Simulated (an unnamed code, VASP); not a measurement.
# Sb: VASP beside the unnamed code, part 2 of 2

Wanted: the spread between two codes on one cell, functional and k mesh. The cell is taken from a series of runs on this material, whose earlier steps may have relaxed, scaled, displaced or heated it; both programs get it as it stands.

VASP 6.6.1 and the unnamed code.

So far: Starting point; VASP: zone-centre phonons, PBE, pair 1; the unnamed code: zone-centre phonons, PBE, pair 1.

## Step 4: Comparison

Known differences besides the potentials themselves: fixed occupations in the unnamed code, narrow Gaussian smearing in VASP; the unnamed code cuts the interaction across the vacuum, VASP repeats the sheet with a dipole correction (LDIPOL); the data sets hold 30 valence electrons in the unnamed code (on its PAW soft_1 files) and 10 in VASP; the cutoff is 420 eV in the unnamed code and 500 eV in VASP. Total energies have different zeros and are not compared.

Both answers:

```tsv
quantity	unnamed code	VASP	difference
optical mode 1 (cm⁻¹)	159.8	161.7	-1.20 %
optical mode 2 (cm⁻¹)	161.2	163.1	-1.20 %
optical mode 3 (cm⁻¹)	201.0	204.7	-1.80 %
```

Modes are paired by rising frequency, not by their patterns, so a pair may set unlike modes beside each other; they are those without the splitting of longitudinal modes. Where the cell holds vacuum, a pressure given here is an average over it and none of the material.

## Step 5: VASP: zone-centre phonons, PBE, pair 2

Second derivatives magnify differences that forces hide, and they need a tight electronic threshold.

INCAR reads:

```
SYSTEM = Sb
PREC = Accurate
ENCUT = 500
EDIFF = 1E-08
NELM = 120
ISMEAR = 0
SIGMA = 0.01
LREAL = .FALSE.
ALGO = Normal
GGA = PE
NBANDS = 11
LORBIT = 11
LWAVE = .FALSE.
LCHARG = .FALSE.
ISIF = 2
LDIPOL = .TRUE.
IDIPOL = 3
DIPOL = 0.5 0.5 0.369
LVHAR = .TRUE.
IBRION = 8
LASPH = .TRUE.
GGA_COMPAT = .FALSE.
EFERMI = MIDGAP
NELMDL = -8
KPAR = 2
```

POSCAR reads:

```
Sb
1.0
    4.1232575468      0.0000000000      0.0000000000
   -2.0616287734      3.4994288662      0.0000000000
    0.0000000000      0.0000000000     27.0800000000
Sb
2
Direct
    0.3323443660      0.6646887322      0.3997101822
    0.6676556339      0.3353112680      0.3388422550
```

KPOINTS reads:

```
Automatic mesh
0
Gamma
9 9 1
0 0 0
```

The projector-augmented-wave data sets are Sb (PBE family, release 64).

The run is started by

```bash
mpirun -np 2 vasp_std
```

Numbers of over 12 decimals in the logs are rounded to 6 here.

Log:

```text
[... set-up lines as in an earlier step ...]
 entering main loop
       N       E                     dE             d eps       ncg     rms          rms(c)
DAV:   1     0.550015277086E+02    0.55002E+02   -0.24327E+03   550   0.535E+02
DAV:   2    -0.314695031848E+01   -0.58148E+02   -0.52202E+02   861   0.840E+01
DAV:   3    -0.807351629043E+01   -0.49266E+01   -0.49162E+01   793   0.328E+01
DAV:   4    -0.814340153402E+01   -0.69885E-01   -0.69873E-01   690   0.497E+00
[...]
DAV:  24    -0.809911724378E+01   -0.52502E-07    0.27444E-10   710   0.492E-05    0.519E-06
DAV:  25    -0.809911725825E+01   -0.14464E-07    0.68149E-10   588   0.215E-05    0.145E-06
DAV:  26    -0.809911726221E+01   -0.39669E-08    0.76700E-10   481   0.101E-05
   1 F= -.80991173E+01 E0= -.80991173E+01  d E =0.000000E+00
 Linear response reoptimize wavefunctions to high precision
DAV:   1    -0.809911726272E+01   -0.50608E-09    0.78120E-10   565   0.344E-06
DAV:   2    -0.809911726269E+01    0.33424E-10    0.78147E-10   428   0.967E-07
 Linear response DOF=           3
 Linear response progress:
[...]
RMM:   9    -0.228835722963E-01    0.76037E-07   -0.11801E-09  1033   0.103E-04    0.121E-05
RMM:  10    -0.228836237442E-01   -0.51448E-07   -0.36448E-10  1018   0.442E-05    0.233E-06
RMM:  11    -0.228836225064E-01    0.12378E-08   -0.15989E-10  1069   0.136E-05    0.117E-06
 first order change of Fermi-energy  -0.62088E+00
 force on displaced ion       1 direction 2 :  -0.000  -5.958   0.132
 Linear response progress:
  Degree of freedom:   3/  3
       N       E                     dE             d eps       ncg     rms          rms(c)
RMM:   1    -0.406295818583E-01   -0.40630E-01    0.11188E-02  1146   0.104E+00
RMM:   2    -0.396817093371E-01    0.94787E-03   -0.16114E-03  1019   0.238E-01    0.127E-01
RMM:   3    -0.378376545249E-01    0.18441E-02   -0.30509E-03  1020   0.177E-01    0.757E-02
RMM:   4    -0.375084493371E-01    0.32921E-03   -0.17858E-04   972   0.604E-02    0.377E-02
[...]
RMM:  22    -0.376218561808E-01   -0.57125E-07   -0.35003E-11   934   0.347E-06    0.665E-07
RMM:  23    -0.376218745947E-01   -0.18414E-07    0.68010E-10   777   0.131E-06    0.533E-07
RMM:  24    -0.376218742582E-01    0.33647E-09    0.16986E-11   776   0.132E-06    0.172E-07
 first order change of Fermi-energy   0.22145E+01
 force on displaced ion       1 direction 3 :   0.000   0.131  -9.372
 Linear response finished
```

Parts of OUTCAR (step 5):

```text
  Total        0.1617731      0.6380994      0.1380785      0.0000000     -0.0016364      0.0000000
  in kB        0.6633315      2.6164512      0.5661746      0.0000000     -0.0067099      0.0000000
  external PRESSURE =       1.2819858 kB  Pullay stress =       0.0000000 kB

 POSITION                                       TOTAL-FORCE (eV/Angst)
 -----------------------------------------------------------------------------------
     -0.00000      2.32603     10.82415         0.000000     -0.000671      0.084961
      2.06163      1.17340      9.17585        -0.000000      0.000671     -0.084961
 -----------------------------------------------------------------------------------
    total drift:                                0.000000     -0.000000     -0.000003

[... 1 part as in an earlier step ...]

[... 1 further part left out ...]
```

## Step 6: unnamed code: zone-centre phonons, PBE, pair 2

The same cell, functional and mesh now go to the unnamed code, which takes its cutoff from its data sets.

The cell is taken from a series of runs on this material, whose earlier steps may have relaxed, scaled, displaced or heated it; both programs get it as it stands.

input.yaml reads:

```yaml
crystal:
  lattice:
    - [4.1232575468, 0.0, 0.0]
    - [-2.0616287734, 3.4994288662, 0.0]
    - [0.0, 0.0, 27.08]
  atoms:
    - { symbol: Sb, position: [0.3323443661, 0.6646887321, 0.3997101822] }
    - { symbol: Sb, position: [0.6676556339, 0.3353112679, 0.338842255] }
  periodic: [true, true, false]
kpoints:
  mp_grid: { grid: [9, 9, 1] }
hamiltonian:
  xc: pbe
  pseudopotentials: { kind: paw, paw: { folder: soft_1 } }
scf:
  occupations: { method: fixed }
output:
  eigenvalues: true
phonons:
  method: dfpt
```

The run is started by

```bash
dft run input.yaml --threads 4 --pin off --max-ram 16384MiB --backend cpu --events-out ev --progress --plain --runs-dir out
```

Log:

```text
[...]
Crystal: 2 atoms, lattice volume = 390.739 Å³
Basis set: ecut = 420 eV, 7599 PW (Γ), exchange–correlation on 60×60×384 points (8 copies of the dense FFT grid, shifted against one another)
Bands: 19, of which v1, the nominal top of the filled ones, is band 15 counted from 1 (14 counted from 0)
Symmetry: 4 space group operations
[...]
k-point 24: bands = [... 11 lower, -11.9636, -7.5104, -7.4754, -5.6819, -2.5278, -2.3025, -0.7736, 1.0645]
  ° read free of the cell's end (the report's vacuum.weakly_bound_levels)
[...]
ASR residual: 1.069e-4 → 0.000e0 eV/Å²; symmetrization residual: 3.112e-5 eV/Å²
[...]
ASR residual per site (eV/Å²): 9.40e-5 1.07e-4
  Γ frequencies (cm⁻¹): 0.00 0.00 0.00 159.78 161.15 200.98
[...]
[key lines of the parts left out:]
SCF converged after 9 iterations
Free energy (F): -12968.986022 eV
Fermi energy:    -4.645360 eV
```

The job ended after 35 s (4 threads of Arm Neoverse V1, shared host; peak memory 1.1 GiB).

## Step 7: Comparison

What differs besides the data sets and the points named for the pairs above, as far as they apply: the data sets hold 30 valence electrons in the unnamed code (on its PAW soft_1 files) and 10 in VASP. Total energies have different zeros and are not compared.

Compared:

```tsv
quantity	unnamed code	VASP	difference
optical mode 1 (cm⁻¹)	159.8	161.8	-1.24 %
optical mode 2 (cm⁻¹)	161.2	163.1	-1.18 %
optical mode 3 (cm⁻¹)	201.0	204.7	-1.80 %
```

Modes are paired by rising frequency, not by their patterns, so a pair may set unlike modes beside each other; they are those without the splitting of longitudinal modes. Where the cell holds vacuum, a pressure given here is an average over it and none of the material.

## Step 8: VASP: zone-centre phonons, PBE, pair 3

Second derivatives magnify differences that forces hide, and they need a tight electronic threshold.

INCAR is that of step 5.

POSCAR reads:

```
Sb
1.0
    4.0820249713      0.0000000000      0.0000000000
   -2.0410124856      3.5708457818      0.0000000000
    0.0000000000      0.0000000000     27.0800000000
Sb
2
Direct
    0.3337991066      0.6675982130      0.3995727901
    0.6662008936      0.3324017872      0.3389796471
```

KPOINTS is that of step 5.

The run is started by

```bash
mpirun -np 2 vasp_std
```

Log:

```text
[... set-up lines as in an earlier step ...]
 entering main loop
       N       E                     dE             d eps       ncg     rms          rms(c)
DAV:   1     0.550526075737E+02    0.55053E+02   -0.24004E+03   550   0.531E+02
DAV:   2    -0.305658961289E+01   -0.58109E+02   -0.52698E+02   863   0.868E+01
DAV:   3    -0.805548732413E+01   -0.49989E+01   -0.49871E+01   747   0.330E+01
DAV:   4    -0.814603612744E+01   -0.90549E-01   -0.90533E-01   719   0.554E+00
[...]
DAV:  24    -0.810339390740E+01   -0.45620E-07    0.37447E-10   692   0.452E-05    0.534E-06
DAV:  25    -0.810339392081E+01   -0.13413E-07    0.71728E-10   517   0.199E-05    0.123E-06
DAV:  26    -0.810339392424E+01   -0.34320E-08    0.78102E-10   494   0.944E-06
   1 F= -.81033939E+01 E0= -.81033939E+01  d E =0.000000E+00
 Linear response reoptimize wavefunctions to high precision
DAV:   1    -0.810339392470E+01   -0.45674E-09    0.79063E-10   545   0.353E-06
DAV:   2    -0.810339392467E+01    0.34561E-10    0.79688E-10   476   0.922E-07
 Linear response DOF=           3
 Linear response progress:
[...]
RMM:   9    -0.230911706604E-01    0.72480E-07   -0.20757E-09  1045   0.104E-04    0.126E-05
RMM:  10    -0.230912154466E-01   -0.44786E-07   -0.35844E-10  1007   0.463E-05    0.240E-06
RMM:  11    -0.230912171976E-01   -0.17509E-08   -0.29788E-10  1065   0.130E-05    0.142E-06
 first order change of Fermi-energy   0.87996E+00
 force on displaced ion       1 direction 2 :  -0.000  -5.825  -0.062
 Linear response progress:
  Degree of freedom:   3/  3
       N       E                     dE             d eps       ncg     rms          rms(c)
RMM:   1    -0.403099754491E-01   -0.40310E-01    0.11799E-02  1145   0.104E+00
RMM:   2    -0.394714908646E-01    0.83848E-03   -0.15474E-03  1022   0.234E-01    0.126E-01
RMM:   3    -0.376524515399E-01    0.18190E-02   -0.30459E-03  1020   0.176E-01    0.746E-02
RMM:   4    -0.373286607316E-01    0.32379E-03   -0.16846E-04   969   0.597E-02    0.374E-02
[...]
RMM:  22    -0.374390200029E-01   -0.56927E-07    0.23736E-10   933   0.346E-06    0.512E-07
RMM:  23    -0.374390368999E-01   -0.16897E-07    0.56630E-10   759   0.124E-06    0.571E-07
RMM:  24    -0.374390378535E-01   -0.95356E-09    0.13218E-10   769   0.135E-06    0.112E-07
 first order change of Fermi-energy   0.21783E+01
 force on displaced ion       1 direction 3 :  -0.000  -0.063  -9.247
 Linear response finished
```

Hardware: 2 MPI ranks of AMD EPYC 7R43 (Zen 3), shared host.

From OUTCAR (step 8):

```text
  Total        0.3334124      0.0917301      0.1361895      0.0000000      0.0007909      0.0000000
  in kB        1.3533090      0.3723290      0.5527881      0.0000000      0.0032101      0.0000000
  external PRESSURE =       0.7594754 kB  Pullay stress =       0.0000000 kB

 POSITION                                       TOTAL-FORCE (eV/Angst)
 -----------------------------------------------------------------------------------
      0.00000      2.38389     10.82043         0.000000      0.000377      0.084139
      2.04101      1.18696      9.17957        -0.000000     -0.000377     -0.084139
 -----------------------------------------------------------------------------------
    total drift:                               -0.000000     -0.000001     -0.000002

[... 1 part as in an earlier step ...]

[... 1 further part left out ...]
```

## Step 9: unnamed code: zone-centre phonons, PBE, pair 3

The same cell, functional and mesh now go to the unnamed code, which takes its cutoff from its data sets.

The cell is taken from a series of runs on this material, whose earlier steps may have relaxed, scaled, displaced or heated it; both programs get it as it stands.

input.yaml, the sections that differ from step 6:

```yaml
crystal:
  lattice:
    - [4.0820249713, 0.0, 0.0]
    - [-2.0410124856, 3.5708457818, 0.0]
    - [0.0, 0.0, 27.08]
  atoms:
    - { symbol: Sb, position: [0.3337991064, 0.6675982129, 0.3995727901] }
    - { symbol: Sb, position: [0.6662008936, 0.3324017871, 0.3389796471] }
  periodic: [true, true, false]
# kpoints, hamiltonian, scf, output, phonons: as in step 6
```

The run is started by

```bash
dft run input.yaml --threads 4 --pin off --max-ram 16384MiB --backend cpu --events-out ev --progress --plain --runs-dir out
```

Log:

```text
[...]
Crystal: 2 atoms, lattice volume = 394.726 Å³
Basis set: ecut = 420 eV, 7651 PW (Γ), exchange–correlation on 60×60×384 points (8 copies of the dense FFT grid, shifted against one another)
Bands: 19, of which v1, the nominal top of the filled ones, is band 15 counted from 1 (14 counted from 0)
Symmetry: 4 space group operations
[...]
k-point 24: bands = [... 11 lower, -11.9794, -7.5092, -7.4975, -5.6581, -2.5209, -2.3459, -0.9873, 0.9636]
  ° read free of the cell's end (the report's vacuum.weakly_bound_levels)
[...]
ASR residual: 1.052e-4 → 0.000e0 eV/Å²; symmetrization residual: 2.105e-5 eV/Å²
[...]
ASR residual per site (eV/Å²): 1.05e-4 9.55e-5
  Γ frequencies (cm⁻¹): 0.00 0.00 0.00 159.37 160.12 199.66
[...]
[key lines of the parts left out:]
SCF converged after 9 iterations
Free energy (F): -12968.990615 eV
Fermi energy:    -4.746232 eV
```

Run time: 33 s. Hardware: 4 threads of Arm Neoverse V1, shared host; peak memory 1.1 GiB.

## Step 10: Side by side

What differs besides the data sets and the points named for the pairs above, as far as they apply: the data sets hold 30 valence electrons in the unnamed code (on its PAW soft_1 files) and 10 in VASP. Total energies have different zeros and are not compared.

Compared:

```tsv
quantity	unnamed code	VASP	difference
optical mode 1 (cm⁻¹)	159.4	161.3	-1.19 %
optical mode 2 (cm⁻¹)	160.1	162.1	-1.24 %
optical mode 3 (cm⁻¹)	199.7	203.3	-1.77 %
```

Modes are paired by rising frequency, not by their patterns, so a pair may set unlike modes beside each other; they are those without the splitting of longitudinal modes. Where the cell holds vacuum, a pressure given here is an average over it and none of the material.

## Step 11: Summary of results

```yaml
r_m_s_difference_of_the_optical_zone_centre_modes_each_program_s_sorted_by_frequency_zone_centre_phonons_pbe_pair_1: 2.7 cm⁻¹
difference_in_optical_mode_3_zone_centre_phonons_pbe_pair_1: -1.8 %
r_m_s_difference_of_the_optical_zone_centre_modes_each_program_s_sorted_by_frequency_zone_centre_phonons_pbe_pair_2: 2.7 cm⁻¹
difference_in_optical_mode_3_zone_centre_phonons_pbe_pair_2: -1.8 %
r_m_s_difference_of_the_optical_zone_centre_modes_each_program_s_sorted_by_frequency_zone_centre_phonons_pbe_pair_3: 2.6 cm⁻¹
difference_in_optical_mode_3_zone_centre_phonons_pbe_pair_3: -1.8 %
```

In words: The r.m.s. difference of the optical zone-centre modes, each program's sorted by frequency is 2.7 cm⁻¹ (zone-centre phonons, PBE, pair 1). The data sets hold unlike numbers of valence electrons (30 in the unnamed code and 10 in VASP), so part of the differences may come from the potentials. Among the rows given in per cent, the largest difference of the zone-centre phonons, PBE, pair 1 pair is in optical mode 3, -1.8 %. Among the rows given in per cent, the largest difference of the zone-centre phonons, PBE, pair 2 pair is in optical mode 3, -1.8 %. Among the rows given in per cent, the largest difference of the zone-centre phonons, PBE, pair 3 pair is in optical mode 3, -1.8 %. 1 further pair of this series is not shown here. How closely two codes agree says nothing of how well the functional describes the real material.

## A check: the dipole correction in a response run

The input of VASP's phonon run in step 8 combines linear response (IBRION = 8) with the dipole correction (LDIPOL). VASP doesn't warn of that, but in this version the combination can spoil the modes that move atoms along the normal.

The rerun leaves the dipole correction out. Changes to INCAR:

```diff
-LDIPOL = .TRUE.
-IDIPOL = 3
-DIPOL = 0.5 0.5 0.369
-LVHAR = .TRUE.
-KPAR = 2
+KPAR = 4
```

KPAR shares the k points among the ranks. Before and after:

| run | LDIPOL |
| --- | --- |
| first run | on |
| rerun | off |
| finite displacements | on |

The modes in cm⁻¹, with imaginary ones negative and each column sorted, so that a row need not be the same vibration throughout:

| no. | first run | rerun | finite displacements | unnamed code, unchanged |
| --- | --- | --- | --- | --- |
| 1 | 0.0 | 0.0 | 0.0 | 0.0 |
| 2 | 0.0 | 0.0 | 0.0 | 0.0 |
| 3 | 0.0 | 0.0 | 0.0 | 0.0 |
| 4 | 161.3 | 161.3 | 161.3 | 159.4 |
| 5 | 162.1 | 162.1 | 162.0 | 160.1 |
| 6 | 203.3 | 203.2 | 203.2 | 199.7 |

Finite displacements (IBRION = 6) are an independent check, and do work with the dipole correction. Row by row, the rerun and that check differ by at most 0.2 cm⁻¹. Differences are taken before rounding. The first run was on 2 MPI ranks of AMD EPYC 7R43 (Zen 3), shared host. The new runs used another build of VASP 6.6.1, on 4 MPI ranks of AMD EPYC (Zen 4) in a virtual machine, shared host.

Other runs of this study shared this setting, and were rerun too (modes are numbered from the lowest):

| run | quantity | first | rerun |
| --- | --- | --- | --- |
| PBE phonon run, first cell vector 4.041 Å | mode 4 (cm⁻¹) | 161.7 | 161.7 |
|  | mode 5 (cm⁻¹) | 163.1 | 163.1 |
| PBE phonon run, first cell vector 4.123 Å (step 5) | mode 4 (cm⁻¹) | 161.8 | 161.8 |
|  | mode 5 (cm⁻¹) | 163.1 | 163.1 |

Row by row, the first run and the rerun differ by at most 0.2 cm⁻¹. Row by row, the rerun and the unnamed code differ by at most 3.5 cm⁻¹. The other numbers above are still those of the first settings.

[Lines on the potential files, build, host, timing and source positions are cut from VASP's logs without a mark.]

[Logs are printed without paths, hosts, clocks, repeated set-up lines and the standing remarks that a program may print on its own settings, such as how far it seeks lower states.]

[Hosts, paths, dates, database ids (printed as entryN), source tags and the programs' standing remarks are cut or masked in the printed files.]

[VASP runs that did not converge can be left out without a line of their own.]
